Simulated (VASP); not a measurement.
# RbCrS3 (Pm-3m) in VASP: notebook

Runs on RbCrS3. Level: PBEsol. Tasks: single point, relaxation of cell and atoms.

All numbers are computed with VASP 6.6.1; they aren't measurements. Logs are shortened: lines on timing, memory, paths and dates and some standing lists are left out, and cuts for length are marked.

**1. The cell of the first run**

The structure is cubic, space group Pm-3m (No. 221). Conventional cell: a = 4.590 Å, b = 4.590 Å, c = 4.590 Å, α = 90.00°, β = 90.00°, γ = 90.00°. Rb (site symmetry m-3m) has 12 S at 3.25 Å and 8 Cr at 3.97 Å within 4.3 Å. Cr (site symmetry m-3m) has 6 S at 2.29 Å within 3.0 Å. S (site symmetry 4/mmm) has 2 Cr at 2.29 Å within 3.0 Å.

**2. Single point, PBEsol**

File INCAR:

```
SYSTEM = RbCrS3
  ALGO = Normal
  EDIFF = 1E-7
  ENCUT = 520
  GGA = PS
  ISIF = 2
  ISMEAR = -1
  LASPH = .True.
  LCHARG = .False.
  LREAL = .False.
  LWAVE = .False.
  NBANDS = 28
  NELM = 60
  PREC = Accurate
  SIGMA = 0.02
```

File KPOINTS:

```
k-points
0
Gamma
  4 4 4
  0 0 0
```

File POSCAR:

```
RbCrS3
1.0
    4.5897161281      0.0000000000      0.0000000000
    0.0000000000      4.5897161281      0.0000000000
    0.0000000000      0.0000000000      4.5897161281
Rb Cr S
1 1 3
Direct
    0.0000000000      0.0000000000      0.0000000000
    0.5000000000      0.5000000000      0.5000000000
    0.5000000000      0.5000000000      0.0000000000
    0.5000000000      0.0000000000      0.5000000000
    0.0000000000      0.5000000000      0.5000000000
```

Potentials or basis: VASP PAW PBE potentials, release 64 (Rb_sv, Cr_pv, S).

Started as:

```
cat potpaw_PBE.64/Rb_sv/POTCAR potpaw_PBE.64/Cr_pv/POTCAR potpaw_PBE.64/S/POTCAR > POTCAR
mpirun -np 1 vasp_std > vasp.out
```

OUTCAR:

```text
SYSTEM = RbCrS3
   EDIFF = 1E-7
   ENCUT = 520
   GGA = PS
   ISIF = 2
   ISMEAR = -1
   LASPH = .True.
   LREAL = .False.
   NELM = 60
   PREC = Accurate

 ion  position               nearest neighbor table
   1  0.000  0.000  0.000-   3 3.25   4 3.25   5 3.25   4 3.25   5 3.25   3 3.25   5 3.25   5 3.25
                             3 3.25   4 3.25   4 3.25   3 3.25   2 3.97   2 3.97   2 3.97   2 3.97
   2  0.500  0.500  0.500-   3 2.29   4 2.29   5 2.29   3 2.29   4 2.29   5 2.29   1 3.97   1 3.97
                             1 3.97   1 3.97   1 3.97   1 3.97   1 3.97   1 3.97
   3  0.500  0.500  0.000-   2 2.29   2 2.29   1 3.25   1 3.25   1 3.25   1 3.25
   4  0.500  0.000  0.500-   2 2.29   2 2.29   1 3.25   1 3.25   1 3.25   1 3.25
   5  0.000  0.500  0.500-   2 2.29   2 2.29   1 3.25   1 3.25   1 3.25   1 3.25

  LATTYP: Found a simple cubic cell.
 ALAT       =     4.5897161281

  Lattice vectors:

 A1 = (   4.5897161281,   0.0000000000,   0.0000000000)
 A2 = (   0.0000000000,   4.5897161281,   0.0000000000)
 A3 = (   0.0000000000,   0.0000000000,   4.5897161281)

Analysis of symmetry for initial positions (statically):
=====================================================================
 Subroutine PRICEL returns:
 Original cell was already a primitive cell.

 Routine SETGRP: Setting up the symmetry group for a
 simple cubic supercell.

 Subroutine GETGRP returns: Found 48 space group operations
 (whereof 48 operations were pure point group operations)
 out of a pool of 48 trial point group operations.

The static configuration has the point symmetry O_h .

Analysis of symmetry for dynamics (positions and initial velocities):
=====================================================================
 Subroutine PRICEL returns:
 Original cell was already a primitive cell.

 Routine SETGRP: Setting up the symmetry group for a
 simple cubic supercell.

 Subroutine GETGRP returns: Found 48 space group operations
 (whereof 48 operations were pure point group operations)
 out of a pool of 48 trial point group operations.

The dynamic configuration has the point symmetry O_h .

 Subroutine INISYM returns: Found 48 space group operations
 (whereof 48 operations are pure point group operations),
 and found     1 'primitive' translations

----------------------------------------------------------------------------------------

                                     Primitive cell

  volume of cell :      96.6846

  direct lattice vectors                    reciprocal lattice vectors
     4.589716128  0.000000000  0.000000000     0.217878399  0.000000000  0.000000000
     0.000000000  4.589716128  0.000000000     0.000000000  0.217878399  0.000000000
     0.000000000  0.000000000  4.589716128     0.000000000  0.000000000  0.217878399

  length of vectors
     4.589716128  4.589716128  4.589716128     0.217878399  0.217878399  0.217878399

  position of ions in fractional coordinates (direct lattice)
     0.000000000  0.000000000  0.000000000
     0.500000000  0.500000000  0.500000000
     0.500000000  0.500000000  0.000000000
     0.500000000  0.000000000  0.500000000
     0.000000000  0.500000000  0.500000000

  ion indices of the primitive-cell ions
   primitive index   ion index
                 1           1
                 2           2
                 3           3
                 4           4
                 5           5

----------------------------------------------------------------------------------------

 KPOINTS: k-points

Automatic generation of k-mesh.
 Grid dimensions read from file:
 generate k-points for:    4    4    4

 Generating k-lattice:

  Cartesian coordinates                     Fractional coordinates (reciprocal lattice)
     0.054469600  0.000000000  0.000000000     0.250000000  0.000000000  0.000000000
     0.000000000  0.054469600  0.000000000     0.000000000  0.250000000  0.000000000
     0.000000000  0.000000000  0.054469600     0.000000000  0.000000000  0.250000000

  Length of vectors
     0.054469600  0.054469600  0.054469600

  Shift w.r.t. Gamma in fractional coordinates (k-lattice)
     0.000000000  0.000000000  0.000000000

 Subroutine IBZKPT returns following result:
 ===========================================

 Found     10 irreducible k-points:

 Following reciprocal coordinates:
            Coordinates               Weight
  0.000000  0.000000  0.000000      1.000000
  0.250000  0.000000  0.000000      6.000000
  0.500000  0.000000  0.000000      3.000000
  0.250000  0.250000  0.000000     12.000000
  0.500000  0.250000  0.000000     12.000000
  0.500000  0.500000  0.000000      3.000000
  0.250000  0.250000  0.250000      8.000000
  0.500000  0.250000  0.250000     12.000000
  0.500000  0.500000  0.250000      6.000000
  0.500000  0.500000  0.500000      1.000000
   k-points           NKPTS =     10   k-points in BZ     NKDIM =     10   number of bands    NBANDS=     28
   number of dos      NEDOS =    301   number of ions     NIONS =      5
   total plane-waves  NPLWV =  46656
   dimension x,y,z NGX =    36 NGY =   36 NGZ =   36
   dimension x,y,z NGXF=    72 NGYF=   72 NGZF=   72
   ions per type =               1   1   3
   NGX,Y,Z   is equivalent  to a cutoff of  13.04, 13.04, 13.04 a.u.
   NGXF,Y,Z  is equivalent  to a cutoff of  26.08, 26.08, 26.08 a.u.
 SYSTEM =  RbCrS3
   PREC   = accura    normal or accurate (medium, high low for compatibility)
   ISTART =      0    job   : 0-new  1-cont  2-samecut
   ICHARG =      2    charge: 1-file 2-atom 10-const
   ISPIN  =      1    spin polarized calculation?
   LNONCOLLINEAR =      F non collinear calculations
   LSORBIT =      F    spin-orbit coupling
   LASPH  =      T    aspherical Exc in radial PAW
   ENCUT  =  520.0 eV  38.22 Ry    6.18 a.u.   8.53  8.53  8.53*2*pi/ulx,y,z
   NELM   =     60;   NELMIN=  2; NELMDL= -5     # of ELM steps
   EDIFF  = 0.1E-06   stopping-criterion for ELM
   LREAL  =      F    real-space projection
   EDIFFG = 0.1E-05   stopping-criterion for IOM
   NSW    =      0    number of steps for IOM
   IBRION =     -1    ionic relax: 0-MD 1-quasi-New 2-CG
   NFREE  =      0    steps in history (QN), initial steepest desc. (CG)
   ISIF   =      2    stress and relaxation
   ISYM   =      2    0-nonsym 1-usesym 2-fastsym
   POTIM  = 0.5000    time-step for ionic-motion
   TEBEG  =    0.0;   TEEND  =   0.0 temperature during run
   PSTRESS=    0.0 pullay stress
   NELECT =      39.0000    total number of electrons
   NUPDOWN=      -1.0000    fix difference up-down
   EMIN   =  10.00;   EMAX   =-10.00  energy-range for DOS
   EFERMI =   0.00;   METHOD = LEGACY
   ISMEAR =    -1;   SIGMA  =   0.02  broadening in eV -4-tet -1-fermi 0-gaus
   EFERMI_NEDOS =   21; number of points for ismear=-14 and -15
   IALGO  =     38    algorithm
   IMIX   =      4    mixing-type and parameters
     AMIX     =   0.40;   BMIX     =  1.00
     AMIX_MAG =   1.60;   BMIX_MAG =  1.00
  volume/ion in A,a.u.               =      19.34       130.49
  Fermi-wavevector in a.u.,A,eV,Ry     =   1.209606  2.285824 19.907314  1.463146
  Thomas-Fermi vector in A             =   2.345178
   LORBIT       =      0    0 simple, 1 ext, 2 COOP (PROOUT), +10 PAW based schemes
   GGA     = PS    functional components
   LHFCALC =     F    Hartree Fock is set to
   AEXX    =    0.0000 exact exchange contribution
   IVDW    =     0    specifies the selected vdW correction
   LEPSILON=     F    determine dielectric tensor
   LRPA    =     F    only Hartree local field effects (RPA)
 non-spin polarized calculation
  energy-cutoff  :      520.00
  volume of cell :       96.68
 maximum number of plane-waves:      2624
 NGX is ok and might be reduce to    36
   NGX = 17   NGY = 17   NGZ = 17

 number of electron      38.9999985 magnetization

 Free energy of the ion-electron system (eV)
  ---------------------------------------------------
  ext. energy  EPLUGINS =         0.00000000
  ---------------------------------------------------
  free energy    TOTEN  =       -26.42236517 eV

  energy without entropy =      -26.41418472  energy(sigma->0) =      -26.41827494

 E-fermi :   4.6053     XC(G=0): -10.3785

 val. band max:        4.5556308118   @ k =   0.2500   0.2500   0.0000
 cond. band min:       4.6407498704   @ k =   0.2500   0.2500   0.0000
 fundamental gap:      0.0851190586
 Fermi energy:         4.6053031844

 k-point     1 :       0.0000    0.0000    0.0000
  band No.  band energies     occupation
      1     -39.1270      2.00000
      2     -39.1270      2.00000
      3     -39.1270      2.00000
      4     -20.9160      2.00000
      5      -9.2818      2.00000
      6      -7.2512      2.00000
[... 20 lines left out ...]
     27       9.1692      0.00000
     28      10.7780      0.00000

 k-point     2 :       0.2500    0.0000    0.0000
  band No.  band energies     occupation
      1     -39.1279      2.00000
      2     -39.1270      2.00000
      3     -39.1270      2.00000
      4     -20.9104      2.00000
      5      -9.1415      2.00000
      6      -7.5157      2.00000
[... 20 lines left out ...]
     27      10.3889      0.00000
     28      10.9418      0.00000

 k-point     3 :       0.5000    0.0000    0.0000
  band No.  band energies     occupation
      1     -39.1288      2.00000
      2     -39.1270      2.00000
      3     -39.1270      2.00000
      4     -20.9049      2.00000
      5      -8.9845      2.00000
      6      -7.7378      2.00000
[... 20 lines left out ...]
     27      11.2937      0.00000
     28      11.5110      0.00000

 k-point     4 :       0.2500    0.2500    0.0000
  band No.  band energies     occupation
      1     -39.1279      2.00000
      2     -39.1279      2.00000
      3     -39.1270      2.00000
      4     -20.9054      2.00000
      5      -8.9476      2.00000
      6      -7.6234      2.00000
[... 144 lines left out ...]
     27      11.8884      0.00000
     28      12.3411      0.00000

 k-point     9 :       0.5000    0.5000    0.2500
  band No.  band energies     occupation
      1     -39.1288      2.00000
      2     -39.1288      2.00000
      3     -39.1279      2.00000
      4     -20.8917      2.00000
      5      -7.8593      2.00000
      6      -7.7801      2.00000
[... 20 lines left out ...]
     27      11.6856      0.00000
     28      11.7817      0.00000

 k-point    10 :       0.5000    0.5000    0.5000
  band No.  band energies     occupation
      1     -39.1288      2.00000
      2     -39.1288      2.00000
      3     -39.1288      2.00000
      4     -20.8877      2.00000
      5      -7.6177      2.00000
      6      -7.6177      2.00000
[... 20 lines left out ...]
     27      10.7205      0.00000
     28      10.7205      0.00000

------------------------ aborting loop because EDIFF is reached ----------------------------------------

  FORCE on cell =-STRESS in cart. coord.  units (eV):
  Direction    XX          YY          ZZ          XY          YZ          ZX
  --------------------------------------------------------------------------------------
  -------------------------------------------------------------------------------------
  Total        0.0380265      0.0380265      0.0380265      0.0000000      0.0000000     -0.0000000
  in kB        0.6301438      0.6301438      0.6301438      0.0000000      0.0000000     -0.0000000
  external PRESSURE =       0.6301438 kB  Pullay stress =       0.0000000 kB

 VOLUME and BASIS-vectors are now :
 -----------------------------------------------------------------------------
  energy-cutoff  :      520.00
  volume of cell :       96.68
      direct lattice vectors                 reciprocal lattice vectors
     4.589716128  0.000000000  0.000000000     0.217878399  0.000000000  0.000000000
     0.000000000  4.589716128  0.000000000     0.000000000  0.217878399  0.000000000
     0.000000000  0.000000000  4.589716128     0.000000000  0.000000000  0.217878399

 POSITION                                       TOTAL-FORCE (eV/Angst)
 -----------------------------------------------------------------------------------
      0.00000      0.00000      0.00000         0.000000      0.000000      0.000000
      2.29486      2.29486      2.29486         0.000000      0.000000      0.000000
      2.29486      2.29486      0.00000         0.000000      0.000000      0.000000
      2.29486      0.00000      2.29486         0.000000      0.000000      0.000000
      0.00000      2.29486      2.29486         0.000000      0.000000      0.000000
 -----------------------------------------------------------------------------------
    total drift:                                0.000000      0.000000      0.000000

  FREE ENERGIE OF THE ION-ELECTRON SYSTEM (eV)
  ---------------------------------------------------
  free  energy   TOTEN  =       -26.4223651681 eV

  energy  without entropy=      -26.4141847175  energy(sigma->0) =      -26.41827494
```

Run time: 38 s. Hardware: 1 thread of AMD EPYC 7R43 (Zen 3), shared host; peak memory 0.17 GiB.

Results:

| Item | Value |
| --- | --- |
| Free energy | -26.4224 eV |
| Pressure | 0.1 GPa |
| Band gap on the k mesh | zero (an odd number of electrons rules out a gap without spin polarisation) |

Caveat: the PAW data sets were made with another functional, which shifts forces and pressure a little; the run has no spin polarisation. Spin polarisation is off, so any magnetic state and its effect on volume and gap are missing.

[end of part 1 of 3]

The «fundamental gap» in VASP's log is the distance between the sampled levels on either side of the Fermi energy, which even a metal has on a finite mesh.

Refining the calculation:

There is a warning in the output of one of the VASP runs behind these results (RbCrS3, PBEsol, 4×4×4 mesh; its input isn't in this part, but step 2 starts from its relaxed cell):

```
Your highest band is occupied at some k-points! Unless you are
performing a calculation for an insulator or semiconductor, without
unoccupied bands, you have included TOO FEW BANDS!! Please increase
the parameter NBANDS in file INCAR to ensure that the highest band
is unoccupied at all k-points. It is always recommended to include
a few unoccupied bands to accelerate the convergence of
molecular-dynamics runs (even for insulators or semiconductors),
since the presence of unoccupied bands improves wavefunction
prediction and helps to suppress 'band-crossings'.
```

With 23 bands the highest one wasn't always empty. A run without an empty band can't tell whether further states should be occupied, and if they should, its results are off.

So the calculation was run again with this line in the INCAR, all else as before:

```
NBANDS = 33
```

The warning no longer appears.

|  | first run | second run |
| --- | --- | --- |
| relaxed volume per atom (Å³) | 19.34 | 19.35 |
| relaxed length of the first cell vector (Å) | 4.590 | 4.591 |

Here the values hardly move, which could only be known by checking.

Both runs used VASP 6.6.1, the later one in a build with local bug fixes. The second took 133 s on one core of an Intel Xeon Platinum 8375C, on a shared host.
